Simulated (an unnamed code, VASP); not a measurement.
**Cross-check of CuI (Marshite) between VASP and the unnamed code**

Aim: how closely do two programs agree when they are given the same cell, functional and k mesh? The cell is taken from a series of runs on this material, whose earlier steps may have relaxed or scaled it; both programs get it as it stands.

Calculated with the unnamed code; plane waves, with VASP 6.6.1 beside it; zone-centre phonons at PBEsol.

## (1) The structure

It takes space group F-43m (No. 216, cubic). The conventional cell has a = 5.939 Å, b = 5.939 Å, c = 5.939 Å, α = 90.00°, β = 90.00°, γ = 90.00°. I has 4 Cu at 2.57 Å nearest. Nearest to Cu lie 4 I at 2.57 Å. Farther neighbours and most contacts between anions are not listed.

## (2) VASP: zone-centre phonons, PBEsol

Second derivatives magnify differences that forces hide, and they need a tight electronic threshold.

Lines of VASP's logs that name or quote its potential files are left out.

Input file INCAR:

```
SYSTEM = CuI
PREC = Accurate
ENCUT = 400
EDIFF = 1E-08
NELM = 100
ISMEAR = 0
SIGMA = 0.01
LREAL = .FALSE.
ALGO = Normal
GGA = PS
NBANDS = 15
LASPH = .TRUE.
LORBIT = 11
LWAVE = .FALSE.
LCHARG = .FALSE.
KPAR = 2
ISIF = 2
IBRION = 8
LEPSILON = .TRUE.
```

Input file POSCAR:

```
CuI
1.0
    0.0000000000      2.9696023530      2.9696023530
    2.9696023530      0.0000000000      2.9696023530
    2.9696023530      2.9696023530      0.0000000000
I Cu
1 1
Direct
    0.0000000000      0.0000000000      0.0000000000
    0.7500000000      0.7500000000      0.7500000000
```

Input file KPOINTS:

```
Automatic mesh
0
Gamma
6 6 6
0 0 0
```

The projector-augmented-wave data sets are I and Cu (PBE family, release 64).

On the command line:

```sh
$ mpirun -np 2 vasp_std
```

Numbers of over 12 decimals in the logs are rounded to 6 here.

Log:

```text
[banner, memory and clock lines left out]
running    2 mpi-ranks, on    1 nodes
 distrk:  each k-point on    1 cores,    2 groups
 distr:  one band on    1 cores,    1 groups

 POSCAR found type information on POSCAR I Cu
 POSCAR found :  2 types and       2 ions
|                                                                             |
|               ----> ADVICE to this user running VASP <----                  |
|                                                                             |
|     You enforced a specific xc type in the INCAR file but a different       |
|     [... a line on the potential file left out ...]
|     I HOPE YOU KNOW WHAT YOU ARE DOING!                                     |
|                                                                             |

 LDA part: xc-table for (Slater+PW92), standard interpolation
 POSCAR, INCAR and KPOINTS ok, starting setup
 FFT: planning ... GRIDC
 FFT: planning ... GRID_SOFT
 FFT: planning ... GRID
 WAVECAR not read
 entering main loop
       N       E                     dE             d eps       ncg     rms          rms(c)
DAV:   1     0.870183824956E+02    0.87018E+02   -0.63263E+03   480   0.102E+03
DAV:   2    -0.168686697001E+01   -0.88705E+02   -0.82224E+02   501   0.222E+02
DAV:   3    -0.653661715558E+01   -0.48498E+01   -0.47894E+01   649   0.573E+01
DAV:   4    -0.665260791648E+01   -0.11599E+00   -0.11594E+00   550   0.823E+00
DAV:   5    -0.665923204824E+01   -0.66241E-02   -0.66240E-02   750   0.222E+00    0.624E+00
DAV:   6    -0.656600389030E+01    0.93228E-01   -0.44925E+00   487   0.594E+01    0.409E+00
DAV:   7    -0.631991350865E+01    0.24609E+00   -0.10395E+00   529   0.363E+01    0.177E+00
DAV:   8    -0.632149615621E+01   -0.15826E-02   -0.68559E-02   735   0.485E+00    0.642E-01
DAV:   9    -0.631688752664E+01    0.46086E-02   -0.16655E-02   572   0.381E+00    0.241E-01
DAV:  10    -0.631699246995E+01   -0.10494E-03   -0.80237E-04   621   0.234E-01    0.200E-01
DAV:  11    -0.631691441142E+01    0.78059E-04   -0.22480E-04   629   0.477E-01    0.528E-02
DAV:  12    -0.631691670101E+01   -0.22896E-05   -0.14212E-04   776   0.276E-01    0.451E-02
DAV:  13    -0.631691789443E+01   -0.11934E-05   -0.97832E-06   550   0.215E-02    0.420E-02
DAV:  14    -0.631691885396E+01   -0.95953E-06   -0.11720E-06   649   0.156E-02    0.884E-03
DAV:  15    -0.631691795752E+01    0.89644E-06   -0.14226E-06   628   0.397E-02    0.154E-02
DAV:  16    -0.631691758034E+01    0.37718E-06   -0.64982E-07   768   0.188E-02    0.656E-03
DAV:  17    -0.631691742238E+01    0.15796E-06   -0.12814E-07   689   0.959E-03    0.109E-03
DAV:  18    -0.631691748085E+01   -0.58472E-07   -0.70228E-09   345   0.157E-03    0.101E-03
DAV:  19    -0.631691748936E+01   -0.85151E-08   -0.43754E-09   289   0.563E-04
   1 F= -.63169175E+01 E0= -.63169175E+01  d E =-.314692E-25
 Linear response reoptimize wavefunctions to high precision
DAV:   1    -0.631691748863E+01    0.73578E-09   -0.75518E-10   422   0.457E-04
DAV:   2    -0.631691748874E+01   -0.10732E-09   -0.24085E-10   296   0.160E-04
DAV:   3    -0.631691748872E+01    0.13188E-10   -0.71979E-11   303   0.132E-04
 Linear response G [H, r] |phi>, progress :
  Direction:   1
       N       E                     dE             d eps       ncg     rms
RMM:   1    -0.638576624049E+02   -0.63858E+02    0.73682E+01   723   0.194E+02
RMM:   2    -0.628812538281E+02    0.97641E+00   -0.10790E+01   733   0.488E+01
RMM:   3    -0.650367944458E+02   -0.21555E+01   -0.75693E+00   835   0.181E+01
RMM:   4    -0.652079055670E+02   -0.17111E+00   -0.68458E-01   856   0.503E+00
RMM:   5    -0.652185392615E+02   -0.10634E-01   -0.38642E-02   840   0.138E+00
RMM:   6    -0.652192534648E+02   -0.71420E-03   -0.39339E-03   857   0.423E-01
RMM:   7    -0.652193490077E+02   -0.95543E-04   -0.46369E-04   836   0.131E-01
RMM:   8    -0.652193599563E+02   -0.10949E-04    0.55498E-05   854   0.337E-02
RMM:   9    -0.652193684616E+02   -0.85052E-05   -0.17774E-07   845   0.106E-02
RMM:  10    -0.652193690942E+02   -0.63264E-06   -0.27320E-06   858   0.360E-03
RMM:  11    -0.652193687751E+02    0.31909E-06    0.10291E-06   848   0.114E-03
RMM:  12    -0.652193688515E+02   -0.76367E-07    0.33390E-07   741   0.405E-04
RMM:  13    -0.652193688609E+02   -0.94095E-08    0.24315E-07   613   0.148E-04
RMM:  14    -0.652193688600E+02    0.94110E-09    0.25479E-07   507   0.755E-05
RMM:  15    -0.652193688606E+02   -0.58904E-09    0.24868E-07   454   0.520E-05
RMM:  16    -0.652193688589E+02    0.16854E-08    0.26530E-07   418   0.464E-05
RMM:  17    -0.652193688611E+02   -0.22034E-08    0.24429E-07   389   0.440E-05
RMM:  18    -0.652193688586E+02    0.24708E-08    0.26690E-07   350   0.450E-05
RMM:  19    -0.652193688631E+02   -0.44781E-08    0.22058E-07   313   0.440E-05
 Linear response G [H, r] |phi>, progress :
  Direction:   2
[...]
RMM:   9    -0.116339168710E+01   -0.54853E-07   -0.29103E-07   778   0.217E-03
RMM:  10    -0.116339168807E+01   -0.97218E-09   -0.21887E-08   693   0.776E-04
 change of polarisation eV/A/(eV/A) component  2 :     0.893     2.327    -0.336
 dielectric tensor                  component  2 :     3.084     9.039    -1.161
 Linear response to external field (no local field effect), progress :
  Direction:   3
[...]
RMM:   3    -0.957835506793E+00    0.17370E-01    0.14177E-02  2168   0.150E+00    0.797E-01
RMM:   4    -0.983673783161E+00   -0.25838E-01   -0.33273E-02  2249   0.130E+00    0.160E-01
RMM:   5    -0.992238539488E+00   -0.85648E-02   -0.50445E-03  2309   0.438E-01    0.519E-02
RMM:   6    -0.996234836841E+00   -0.39963E-02   -0.43019E-04  2249   0.161E-01    0.244E-02
RMM:   7    -0.996298199298E+00   -0.63362E-04   -0.63712E-05  2196   0.705E-02    0.227E-02
RMM:   8    -0.996385967238E+00   -0.87768E-04    0.44981E-06  2203   0.346E-02    0.104E-02
RMM:   9    -0.996655631071E+00   -0.26966E-03   -0.64660E-06  2409   0.147E-02    0.205E-03
RMM:  10    -0.996643957077E+00    0.11674E-04   -0.25583E-06  2365   0.495E-03    0.126E-03
RMM:  11    -0.996653418865E+00   -0.94618E-05    0.20299E-06  2292   0.224E-03    0.325E-04
RMM:  12    -0.996655205749E+00   -0.17869E-05   -0.59148E-07  2476   0.835E-04    0.180E-04
RMM:  13    -0.996655290380E+00   -0.84632E-07    0.79166E-08  2354   0.293E-04    0.448E-05
RMM:  14    -0.996655058142E+00    0.23224E-06    0.14352E-09  2014   0.108E-04    0.329E-05
RMM:  15    -0.996655041460E+00    0.16682E-07   -0.14197E-09  1264   0.482E-05    0.535E-06
 change of polarisation eV/A/(eV/A) component  2 :     0.470     1.889     0.136
 dielectric tensor                  component  2 :     1.624     7.527     0.470
 Linear response to external field, progress :
  Direction:   3
       N       E                     dE             d eps       ncg     rms          rms(c)
RMM:   1    -0.513132864957E+00   -0.51313E+00   -0.26254E-01  1991   0.180E+01
RMM:   2    -0.975199563726E+00   -0.46207E+00    0.52664E-02  2178   0.252E+00    0.133E+00
RMM:   3    -0.957841593989E+00    0.17358E-01    0.14092E-02  2167   0.149E+00    0.797E-01
RMM:   4    -0.983708633070E+00   -0.25867E-01   -0.33562E-02  2249   0.130E+00    0.160E-01
RMM:   5    -0.992223018636E+00   -0.85144E-02   -0.49484E-03  2314   0.438E-01    0.520E-02
RMM:   6    -0.996228072817E+00   -0.40051E-02   -0.46067E-04  2235   0.164E-01    0.245E-02
RMM:   7    -0.996301073340E+00   -0.73001E-04   -0.37267E-05  2189   0.720E-02    0.231E-02
RMM:   8    -0.996383026548E+00   -0.81953E-04   -0.20163E-05  2232   0.344E-02    0.104E-02
RMM:   9    -0.996652994775E+00   -0.26997E-03   -0.46679E-06  2412   0.141E-02    0.204E-03
RMM:  10    -0.996645197236E+00    0.77975E-05   -0.10393E-06  2372   0.464E-03    0.133E-03
RMM:  11    -0.996653632283E+00   -0.84350E-05    0.70489E-07  2299   0.204E-03    0.275E-04
RMM:  12    -0.996655032278E+00   -0.14000E-05    0.40285E-07  2490   0.761E-04    0.159E-04
RMM:  13    -0.996655231049E+00   -0.19877E-06    0.96104E-08  2322   0.270E-04    0.448E-05
RMM:  14    -0.996655030875E+00    0.20017E-06   -0.10517E-08  1982   0.103E-04    0.282E-05
RMM:  15    -0.996654953737E+00    0.77138E-07    0.52911E-09  1245   0.466E-05    0.531E-06
 change of polarisation eV/A/(eV/A) component  3 :     0.356     0.282     1.889
 dielectric tensor                  component  3 :     1.229     0.973     7.527
 Linear response DOF=           2
 Linear response progress:
  Degree of freedom:   1/  2
       N       E                     dE             d eps       ncg     rms          rms(c)
RMM:   1    -0.757206448300E-01   -0.75721E-01    0.92486E-02  3058   0.224E+00
RMM:   2    -0.767573432223E-01   -0.10367E-02   -0.64908E-03  2124   0.933E-01    0.105E-01
RMM:   3    -0.774271426750E-01   -0.66980E-03   -0.24308E-03  2386   0.328E-01    0.448E-02
RMM:   4    -0.775039584336E-01   -0.76816E-04   -0.22165E-04  2435   0.994E-02    0.446E-02
RMM:   5    -0.775880665312E-01   -0.84108E-04   -0.29043E-05  2376   0.371E-02    0.321E-03
RMM:   6    -0.775746865049E-01    0.13380E-04   -0.29622E-06  2367   0.110E-02    0.146E-03
RMM:   7    -0.775625142819E-01    0.12172E-04   -0.13517E-07  2304   0.471E-03    0.755E-04
RMM:   8    -0.775597732853E-01    0.27410E-05   -0.19117E-07  2247   0.249E-03    0.734E-04
RMM:   9    -0.775590921113E-01    0.68117E-06   -0.39703E-08  2528   0.102E-03    0.561E-04
RMM:  10    -0.775596055335E-01   -0.51342E-06   -0.21509E-08  2437   0.313E-04    0.275E-04
RMM:  11    -0.775595759529E-01    0.29581E-07   -0.20094E-08  2435   0.142E-04    0.121E-04
RMM:  12    -0.775593941063E-01    0.18185E-06    0.37308E-09  2263   0.610E-05    0.555E-05
RMM:  13    -0.775593525221E-01    0.41584E-07    0.33644E-09  2488   0.297E-05    0.270E-06
RMM:  14    -0.775593366216E-01    0.15901E-07    0.44697E-10  2548   0.107E-05    0.283E-06
RMM:  15    -0.775593299129E-01    0.67087E-08    0.18591E-10  2396   0.368E-06    0.185E-06
 first order change of Fermi-energy   0.45959E-03
 force on displaced ion       1 direction 1 :  -3.258   0.000   0.000
 Born effective charge ion    1 direction 1 :  -1.181   0.000   0.000
 Linear response progress:
  Degree of freedom:   2/  2
       N       E                     dE             d eps       ncg     rms          rms(c)
RMM:   1    -0.246094602445E+00   -0.24609E+00   -0.12418E-01  1972   0.482E+00
RMM:   2    -0.246032028069E+00    0.62574E-04   -0.81465E-03  1924   0.100E+00    0.783E-02
RMM:   3    -0.246335307026E+00   -0.30328E-03   -0.86938E-04  2162   0.230E-01    0.490E-02
RMM:   4    -0.246694032448E+00   -0.35873E-03   -0.87573E-05  2236   0.744E-02    0.623E-03
RMM:   5    -0.246664199694E+00    0.29833E-04   -0.57514E-06  2296   0.179E-02    0.333E-03
RMM:   6    -0.246661411362E+00    0.27883E-05   -0.49424E-07  2339   0.671E-03    0.161E-03
RMM:   7    -0.246667406470E+00   -0.59951E-05   -0.12371E-07  2346   0.270E-03    0.673E-04
RMM:   8    -0.246665882550E+00    0.15239E-05   -0.18519E-08  2280   0.963E-04    0.402E-04
RMM:   9    -0.246665020799E+00    0.86175E-06   -0.11763E-09  2326   0.346E-04    0.202E-04
RMM:  10    -0.246664602286E+00    0.41851E-06   -0.33733E-09  2355   0.116E-04    0.233E-05
RMM:  11    -0.246664752929E+00   -0.15064E-06   -0.58766E-11  2402   0.470E-05    0.129E-05
RMM:  12    -0.246664769380E+00   -0.16451E-07   -0.21168E-12  2408   0.178E-05    0.335E-06
RMM:  13    -0.246664787826E+00   -0.18446E-07    0.40680E-11  2418   0.627E-06    0.611E-07
RMM:  14    -0.246664787505E+00    0.32076E-09   -0.25339E-11  2229   0.289E-06    0.124E-06
 first order change of Fermi-energy  -0.57739E-04
 force on displaced ion       2 direction 1 :  -3.276  -0.000  -0.000
 Born effective charge ion    2 direction 1 :   1.075   0.000   0.000
 Born effective charges drift removed
 Linear response finished
```

From OUTCAR (step 2):

```text
ion  position               nearest neighbor table
   1  0.000  0.000  0.000-   2 2.57   2 2.57   2 2.57   2 2.57
   2  0.750  0.750  0.750-   1 2.57   1 2.57   1 2.57   1 2.57

  LATTYP: Found a face centered cubic cell.
 ALAT       =     5.9392047060

 Subroutine GETGRP returns: Found 24 space group operations
 (whereof 24 operations were pure point group operations)

The static configuration has the point symmetry T_d .

 Found     16 irreducible k-points:

   k-points           NKPTS =     16   k-points in BZ     NKDIM =     16   number of bands    NBANDS=     15

   dimension x,y,z NGX =    28 NGY =   28 NGZ =   28
   dimension x,y,z NGXF=    56 NGYF=   56 NGZF=   56

   ENCUT  =  400.0 eV  29.40 Ry    5.42 a.u.   6.85  6.85  6.85*2*pi/ulx,y,z

   NELECT =      18.0000    total number of electrons

 k-points in reciprocal lattice and weights: Automatic mesh
   0.00000000  0.00000000  0.00000000       0.005
   0.16666667  0.00000000  0.00000000       0.037
   0.33333333  0.00000000  0.00000000       0.037
   0.50000000  0.00000000  0.00000000       0.019
   0.16666667  0.16666667  0.00000000       0.028
   0.33333333  0.16666667  0.00000000       0.111
   0.50000000  0.16666667  0.00000000       0.111
  -0.33333333  0.16666667  0.00000000       0.111
  -0.16666667  0.16666667  0.00000000       0.056
[...]
-0.33333333  0.33333333  0.16666667       0.111
  -0.33333333  0.50000000  0.16666667       0.056

 average (electrostatic) potential at core
       1 -91.7041       2 -65.3008

  Total       -0.0222225     -0.0222225     -0.0222225     -0.0000000      0.0000000      0.0000000
  in kB       -0.6797950     -0.6797950     -0.6797950     -0.0000000      0.0000000      0.0000000
  external PRESSURE =      -0.6797950 kB  Pullay stress =       0.0000000 kB

  energy-cutoff  :      400.00
  volume of cell :       52.38
      direct lattice vectors                 reciprocal lattice vectors
     0.000000000  2.969602353  2.969602353    -0.168372711  0.168372711  0.168372711
     2.969602353  0.000000000  2.969602353     0.168372711 -0.168372711  0.168372711
     2.969602353  2.969602353  0.000000000     0.168372711  0.168372711 -0.168372711

 POSITION                                       TOTAL-FORCE (eV/Angst)
 -----------------------------------------------------------------------------------
      0.00000      0.00000      0.00000         0.000000      0.000000      0.000000
      4.45440      4.45440      4.45440        -0.000000     -0.000000     -0.000000
 -----------------------------------------------------------------------------------
    total drift:                               -0.000001     -0.000001     -0.000001

 MACROSCOPIC STATIC DIELECTRIC TENSOR (including local field effects in DFT)
 ------------------------------------------------------
           7.526892    -0.000000    -0.000000
           0.000000     7.526892     0.000000
           0.000000     0.000000     7.526892
 ------------------------------------------------------

 PIEZOELECTRIC TENSOR (including local field effects)  for field in x, y, z        (C/m^2)
          XX          YY          ZZ          XY          YZ          ZX
  --------------------------------------------------------------------------------
  x     0.00000    -0.00000    -0.00000     0.00000    -0.35384     0.00000
  y     0.00000     0.00000     0.00000    -0.00000     0.00000    -0.35384
  z     0.00000     0.00000     0.00000    -0.35384    -0.00000     0.00000

 BORN EFFECTIVE CHARGES (including local field effects) (in |e|, cummulative output)
 ---------------------------------------------------------------------------------
 ion    1
    1    -1.12891     0.00000     0.00000
    2     0.00000    -1.12891     0.00000
    3     0.00000     0.00000    -1.12891
 ion    2
    1     1.12891     0.00000     0.00000
    2     0.00000     1.12891     0.00000
    3     0.00000     0.00000     1.12891

 Eigenvectors and eigenvalues of the dynamical matrix
 ----------------------------------------------------

   1 f  =    4.344412 THz    27.296743 2PiTHz  144.913972 cm-1    17.967035 meV
             X         Y         Z           dx          dy          dz
      0.000000  0.000000  0.000000     0.576554    0.000000    0.000000
      4.454404  4.454404  4.454404    -0.817059    0.000000    0.000000

   2 f  =    4.344412 THz    27.296743 2PiTHz  144.913972 cm-1    17.967035 meV
             X         Y         Z           dx          dy          dz
      0.000000  0.000000  0.000000     0.000000    0.000000   -0.576554
      4.454404  4.454404  4.454404     0.000000    0.000000    0.817059

   3 f  =    4.344412 THz    27.296743 2PiTHz  144.913972 cm-1    17.967035 meV
             X         Y         Z           dx          dy          dz
      0.000000  0.000000  0.000000    -0.000000   -0.576554    0.000000
      4.454404  4.454404  4.454404     0.000000    0.817059    0.000000

   4 f/i=    0.005752 THz     0.036138 2PiTHz    0.191850 cm-1     0.023786 meV
             X         Y         Z           dx          dy          dz
      0.000000  0.000000  0.000000     0.077587   -0.813367    0.000000
      4.454404  4.454404  4.454404     0.054749   -0.573949    0.000000

   5 f/i=    0.005752 THz     0.036138 2PiTHz    0.191850 cm-1     0.023786 meV
             X         Y         Z           dx          dy          dz
      0.000000  0.000000  0.000000    -0.813367   -0.077587    0.000000
      4.454404  4.454404  4.454404    -0.573949   -0.054749    0.000000

   6 f/i=    0.005752 THz     0.036138 2PiTHz    0.191850 cm-1     0.023786 meV
             X         Y         Z           dx          dy          dz
      0.000000  0.000000  0.000000     0.000000    0.000000    0.817059
      4.454404  4.454404  4.454404     0.000000    0.000000    0.576554

 MACROSCOPIC STATIC DIELECTRIC TENSOR IONIC CONTRIBUTION
 ------------------------------------------------------
           1.347785    -0.000000    -0.000000
          -0.000000     1.347785     0.000000
          -0.000000     0.000000     1.347785
 ------------------------------------------------------

 ELASTIC MODULI CONTR FROM IONIC RELAXATION (kBar)
 Direction    XX          YY          ZZ          XY          YZ          ZX
 --------------------------------------------------------------------------------
 XX          -0.0000      0.0000      0.0000     -0.0000      0.0000      0.0000
 YY           0.0000     -0.0000      0.0000     -0.0000     -0.0000     -0.0000
 ZZ           0.0000      0.0000     -0.0000      0.0000     -0.0000      0.0000
 XY          -0.0000     -0.0000      0.0000   -179.6992      0.0000      0.0000
 YZ           0.0000     -0.0000     -0.0000      0.0000   -179.6992      0.0000
 ZX           0.0000     -0.0000      0.0000      0.0000      0.0000   -179.6992
 --------------------------------------------------------------------------------

 PIEZOELECTRIC TENSOR IONIC CONTR  for field in x, y, z        (C/m^2)
          XX          YY          ZZ          XY          YZ          ZX
  --------------------------------------------------------------------------------
  x    -0.00000     0.00000     0.00000    -0.00000     0.46308    -0.00000
  y    -0.00000     0.00000    -0.00000    -0.00000    -0.00000     0.46308
  z     0.00000     0.00000    -0.00000     0.46308    -0.00000     0.00000
```

Energies printed during the response cycles are not total energies of the cell. The dielectric response converges more slowly with the mesh than energies do, so tensor and charges may still move on a finer one.

## Correction: too coarse a k mesh for the dielectric tensor

The dielectric tensor of VASP's phonon run in step 2 comes from a 6×6×6 mesh. It converges far more slowly with the k mesh than the energy does, because the transitions with the least energy weigh most and often lie in a small part of the zone. VASP doesn't warn of that, so only denser meshes can show it.

The rerun has a denser mesh (without the modes, to save time). Changes to INCAR:

```diff
-IBRION = 8
```

KPOINTS:

```
Automatic mesh
0
Gamma
18 18 18
0 0 0
```

VASP rounds the bands to 16 for these ranks. The runs of the test:

| run | k mesh | ε∞ xx | Born charge xx of the first I (e) | Born charge xx of the first Cu (e) |
| --- | --- | --- | --- | --- |
| first run | 6×6×6 | 7.527 | -1.129 | 1.129 |
| the same again | 6×6×6 | 7.527 | -1.129 | 1.129 |
| test | 9×9×9 | 6.795 | -1.021 | 1.021 |
| test | 12×12×12 | 6.679 | -1.009 | 1.009 |
| rerun | 18×18×18 | 6.650 | -1.007 | 1.007 |

The last step of the series changes these results by at most 0.030 in ε∞ and 0.003 e, which is about how well the rerun is converged in this setting. The first run was on 2 MPI ranks of AMD EPYC 7R43 (Zen 3), shared host. The new runs used another build of VASP 6.6.1, on 16 MPI ranks of AMD EPYC (Zen 4) in a virtual machine, shared host.

ε∞ xx goes from 7.527 to 6.650 (-11.7 %), the Born charge xx of the first I goes from -1.129 to -1.007 e (-10.8 %) and the Born charge xx of the first Cu goes from 1.129 to 1.007 e (-10.8 %). The new values replace the first ones. The other numbers above are still those of the first settings.

(Continued in part 2 of 2.)

[Lines on the potential files, build, host, timing and source positions are cut from VASP's logs without a mark.]

[Logs are printed without paths, hosts, clocks, repeated set-up lines and the standing remarks that a program may print on its own settings, such as how far it seeks lower states.]

[Hosts, paths, dates, database ids (printed as entryN), source tags and the programs' standing remarks are cut or masked in the printed files.]
